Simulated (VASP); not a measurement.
# BaTiO3: excitons from the Bethe-Salpeter equation, part 4 of 4

What does the electron-hole attraction do to the spectrum of BaTiO3? The cell has space group P4mm. The start is a cell from a database of measured crystal structures.

VASP 6.6.1, plane waves and PAW; the level of theory is named at each step.

Still holding for the runs below: This run has no spin polarisation, although Ti can carry a moment.

So far, lowest excitation (eV): step 5 (BSE, Tamm-Dancoff, BSE on G0W0 on r2SCAN) 3.38; step 6 (without the electron-hole attraction) 3.75.

The database entry behind the starting cell differs from later determinations by our own check (c/a about 0.6 % short), so it need not match the best structure at ambient conditions.

## 7. Independent quasiparticles

This step: BSE on G0W0 on r2SCAN, independent quasiparticles, no spin polarisation; plane waves and PAW (Ba_sv_GW, Ti_sv_GW, O_GW) (VASP 6.6.1).

With LADDER and LHARTREE off the pairs don't interact at all, so the lowest line must equal the direct gap.

Input file INCAR:

```
SYSTEM = BaTiO3
PREC = Accurate
ENCUT = 440
ISMEAR = 0
SIGMA = 0.01
LREAL = .FALSE.
METAGGA = R2SCAN
LASPH = .TRUE.
NBANDS = 152
ALGO = BSE
NBANDSO = 4
NBANDSV = 4
OMEGAMAX = 25
NEDOS = 1000
CSHIFT = 0.1
PRECFOCK = Fast
LWAVE = .FALSE.
LCHARG = .FALSE.
ENCUTGW = 100
ANTIRES = 0
LADDER = .FALSE.
LHARTREE = .FALSE.
```

Input file POSCAR:

```
BaTiO3
1.0
    3.9998000000      0.0000000000      0.0000000000
    0.0000000000      3.9998000000      0.0000000000
    0.0000000000      0.0000000000      4.0180000000
Ba Ti O
1 1 3
Direct
    0.0000000000      0.0000000000      0.0000000000
    0.5000000000      0.5000000000      0.4900000000
    0.5000000000      0.5000000000      0.0190000000
    0.5000000000      0.0000000000      0.5170000000
    0.0000000000      0.5000000000      0.5170000000
```

Input file KPOINTS:

```
Automatic mesh
0
Gamma
6 6 6
0 0 0
```

The projector-augmented-wave data sets are Ba_sv_GW, Ti_sv_GW and O_GW (PBE family, release 64).

Command:

```sh
$ mpirun -np 8 vasp_std
```

What it wrote:

```text
[banner, memory and clock lines left out]
 LDA part: xc-table for (None), standard interpolation
 found WAVECAR, reading the header
 POSCAR, INCAR and KPOINTS ok, starting setup
 FFT: planning ... GRIDC
 FFT: planning ... GRID_SOFT
 FFT: planning ... GRID
 reading WAVECAR
 the WAVECAR file was read successfully
 initial charge from wavefunction
 available memory per node:     79.39 GB, setting MAXMEM to     81293

 Doing            0  frequencies on each core in blocks of            0
 parallelization over k-points
 Using distributed matrix
 Using distributed eigensolver
 allocating two-electron 4 orbital integral table    4    4    4    4
 BSE setting up matrix
 available memory per node:     79.14 GB, setting MAXMEM to     81040
 Calculate matrix elements of the BSE Hamiltonian:
 Workload is divided into blocks of two-electron 4 orbital integrals computed in
  parallel.
 Each block/integral has dimensions  of (   4,   4,   4,   4) orbitals
 Total number of blocks/integrals:                23436
 Number of spins:                                     1
 Number of kpoints:                                 216
 Spin channel:                                        1
  Number of blocks of unoccupied bands:               1
  Number of blocks of occupied bands:                 1
 Number of rows/columns of blocks:                  216

                                                        Time (sec)
               Integrals                 Ranks       Real         CPU
  [         1 -       1728/     23436]     8         0.07        0.00
  [      1729 -       3456/     23436]     8         0.13        0.00
  [      3457 -       5184/     23436]     8         0.19        0.00
  [      5185 -       6912/     23436]     8         0.26        0.00
  [      6913 -       8640/     23436]     8         0.32        0.00
  [      8641 -      10368/     23436]     8         0.41        0.00
  [     10369 -      12096/     23436]     8         0.47        0.00
  [     12097 -      13824/     23436]     8         0.53        0.00
  [     13825 -      15552/     23436]     8         0.60        0.00
  [     15553 -      17280/     23436]     8         0.68        0.00
  [     17281 -      19008/     23436]     8         0.74        0.00
  [     19009 -      20736/     23436]     8         0.80        0.00
  [     20737 -      22464/     23436]     8         0.86        0.00
  [     22465 -      23328/     23436]     8         0.90        0.00
  [     23329 -      23436/     23436]     8         0.91        0.00

[... 8 parts as in an earlier step ...]
```

Run time: 6.8 s. Hardware: 8 MPI ranks of Intel Xeon 6975P-C (Granite Rapids), shared host; peak memory 3.7 GiB; 42 s of CPU time.

OUTCAR, selected parts (step 7):

```text
   NELECT =      40.0000    total number of electrons

 E-fermi :   6.8993

[... 8 parts as in an earlier step ...]

[... 2 further parts left out ...]
```

The imaginary dielectric function has structure finer than the step of the table below, so its rows give means over 0.5 eV, whole bins alone (the curve runs from 0 to 25 eV). Peaks (eV: height): xx 5.56: 6.58, 6.18: 6.24, 7.56: 3.05, 8.26: 2.38, 9.83: 1.03; zz 5.56: 6.18, 6.26: 7.32, 7.43: 3.27, 8.46: 2.72, 9.83: 1.14.

From 4 filled and 4 empty bands alone, without any pair above OMEGAMAX = 25 eV, so strength is missing wherever others contribute; lines are broadened by CSHIFT, which also makes the tail under the first line. The imaginary dielectric function by photon energy; means over each step:

```csv
photon energy (eV),xx,zz
0.5,0.00539,0.00428
1.0,0.0114,0.00900
1.5,0.0189,0.0147
2.0,0.0293,0.0223
2.5,0.0459,0.0336
3.0,0.0802,0.0533
3.5,0.266,0.103
4.0,1.03,0.458
4.5,1.83,1.26
5.0,3.51,2.41
5.5,5.35,4.40
6.0,5.70,5.63
6.5,4.43,4.67
7.0,2.34,2.53
7.5,2.34,2.05
8.0,1.46,1.72
8.5,1.80,1.93
9.0,0.909,0.762
9.5,0.324,0.355
10.0,0.611,0.648
10.5,0.102,0.0965
11.0,0.0624,0.0429
11.5,0.0353,0.0299
12.0,0.0205,0.0194
12.5,0.0157,0.0150
13.0,0.0126,0.0120
13.5,0.0104,0.00992
14.0,0.00874,0.00833
14.5,0.00744,0.00710
15.0,0.00643,0.00612
15.5,0.00562,0.00532
16.0,0.00493,0.00468
16.5,0.00436,0.00413
17.0,0.00386,0.00365
17.5,0.00346,0.00327
18.0,0.00313,0.00294
18.5,0.00282,0.00265
19.0,0.00255,0.00240
19.5,0.00233,0.00220
20.0,0.00213,0.00200
20.5,0.00195,0.00184
21.0,0.00178,0.00168
21.5,0.00165,0.00155
22.0,0.00153,0.00143
22.5,0.00141,0.00133
23.0,0.00130,0.00123
23.5,0.00120,0.00114
24.0,0.00113,0.00106
24.5,0.00105,0.00100
```

The lowest excitation lies at 3.746 eV, +371 meV against the Tamm-Dancoff singlet. No second mesh in this session tests these energies, peaks and heights.

## 8. Summary

This step: BSE on G0W0 on r2SCAN; plane waves and PAW (VASP 6.6.1).

No new run; the numbers come from the runs before.

Cost is wall time times ranks on a shared host, for this step alone, without the steps before it. Excitations by level:

```csv
level,first excitation (eV),cost (core minutes)
"BSE, Tamm-Dancoff",3.375,3.47
without the electron-hole attraction,3.746,2.8
independent quasiparticles,3.746,0.91
```

## 9. Results

* BSE, Tamm-Dancoff: lowest vertical excitation 3.375 eV; direct gap 3.746 eV
* without the electron-hole attraction: lowest vertical excitation 3.746 eV; direct gap 3.746 eV
* independent quasiparticles: lowest vertical excitation 3.746 eV; direct gap 3.746 eV

What this shows: The Bethe-Salpeter equation puts the lowest vertical singlet excitation at 3.375 eV, 0.37 eV below the direct gap of 3.746 eV; the states within 10 meV of it carry 89 % of the strength of the strongest such group among the lowest 40 states. The attraction moves the centre of weight of eps2 xx over the computed range by -1.06 eV against the run without the attraction. The spectra were run on one mesh, so the distance from the gap isn't shown to be converged; coarse meshes tend to overstate it. Bands, response cutoff and mesh of the GW step weren't tested in this session. Only vertical pairs enter; the least gap on the mesh is indirect, 3.497 eV, and its phonon-assisted absorption is absent. Only the bands set by NBANDSO and NBANDSV form pairs, and any pair above OMEGAMAX = 25 eV is dropped, so the spectrum is that of this window; the window can cut degenerate bands, and the ratio of directions in the curves is that of the window, not of the crystal. Spin-orbit coupling is left out; with Ba in the cell it can split or shift band edges, by an amount that depends on which atoms form them and isn't tested here. The given cell is kept, although it stands at -3.9 GPa at r2SCAN and ENCUT = 440 eV, which holds the mismatch of the given cell with this functional and any basis-set error. The atoms weren't relaxed and carry forces of up to 0.40 eV/Å at r2SCAN in the first static run, so the numbers belong to the given coordinates, and a relaxation would change them. Not tabulated here, as repeats of values shown or as unfit to read for their mesh, reference level or band range: eps2 curves (empty bands); eps1 curves and static values (BSE, empty bands, independent quasiparticles, without the electron-hole attraction); line lists of runs without attraction (independent quasiparticles, without the electron-hole attraction).

## Rerun on a finer frequency grid

The run discussed here is from an earlier part, so its input isn't shown above.

The frequency grid of the G0W0 run drew no warning, which doesn't mean that it is fine enough. With NOMEGA = 48 and the range left to VASP, the grid reaches 264 eV, and near 10 eV its points lie 0.82 eV apart. A coarse grid also brings a wide broadening, because the default CSHIFT goes as OMEGAMAX/NOMEGA, and that shifts the quasiparticle levels.

The cure is more frequencies, with the end of the grid's dense part (OMEGAMAX) set by hand. CSHIFT is fixed as well, or the broadening would change with every grid. After a fresh ground state and empty bands, the GW step runs with these changes:

```diff
-NOMEGA = 48
+NOMEGA = 384
+KPAR = 2
+MAXMEM = 1400
+OMEGAMAX = 30
+CSHIFT = 0.2
```

MAXMEM only caps each rank's memory and KPAR shares the k points among the ranks. The series that tests it:

| run | NOMEGA | OMEGAMAX (eV) | CSHIFT (eV) | spacing near 10 eV (eV) | gap (eV) | wall time |
| --- | --- | --- | --- | --- | --- | --- |
| first run | 48 | default | default | 0.82 | 3.497 | 14 min |
| the same again | 48 | default | default | 0.82 | 3.497 | 14 min |
| test | 192 | 30 | 0.4 | 0.30 | 3.280 | 18 min |
| test | 192 | 30 | 0.2 | 0.30 | 3.255 | 17 min |
| rerun | 384 | 30 | 0.2 | 0.15 | 3.251 | 19 min |

Doubling the grid from 192 to 384 points moves the gap by 4 meV. Halving the broadening from 0.4 to 0.2 eV moves it by 25 meV. That leaves about 0.03 eV of doubt from the frequency integration. The first run was on 8 MPI ranks of Intel Xeon 6975P-C (Granite Rapids), shared host. The new runs used another build of VASP 6.6.1, on 16 MPI ranks of AMD EPYC (Zen 4) in a virtual machine, shared host.

The Bethe-Salpeter steps read the quasiparticle levels and the screening, so they were run again on the new ones:

| step | lowest excitation, first (eV) | rerun (eV) | below the direct gap, first (eV) | below it, rerun (eV) | wall time |
| --- | --- | --- | --- | --- | --- |
| BSE, Tamm-Dancoff | 3.375 | 3.153 | 0.371 | 0.357 | 26 s → 84 s |
| without the electron-hole attraction | 3.746 | 3.510 | 0.000 | -0.001 | 21 s → 57 s |
| independent quasiparticles | 3.746 | 3.510 | 0.000 | -0.001 | 6.8 s → 24 s |

The quasiparticle gap on this mesh is 3.25 eV, not 3.50 eV: the first grid put it 0.25 eV (8 %) too high. The smallest direct gap goes from 3.75 to 3.51 eV. Any other number above that rests on the quasiparticle levels is still that of the coarse grid. Convergence in the bands, the response cutoff and the k mesh is a separate matter, which this test doesn't settle.

[Lines on the potential files, build, host, timing and source positions are cut from VASP's logs without a mark.]

[Logs are printed without paths, hosts, clocks, repeated set-up lines and the standing remarks that a program may print on its own settings, such as how far it seeks lower states.]

[Hosts, paths, dates, database ids (printed as entryN), source tags and the programs' standing remarks are cut or masked in the printed files.]

[Pressures printed for these runs are not shown converged in the cutoff: they can be off by several GPa and have the wrong sign.]
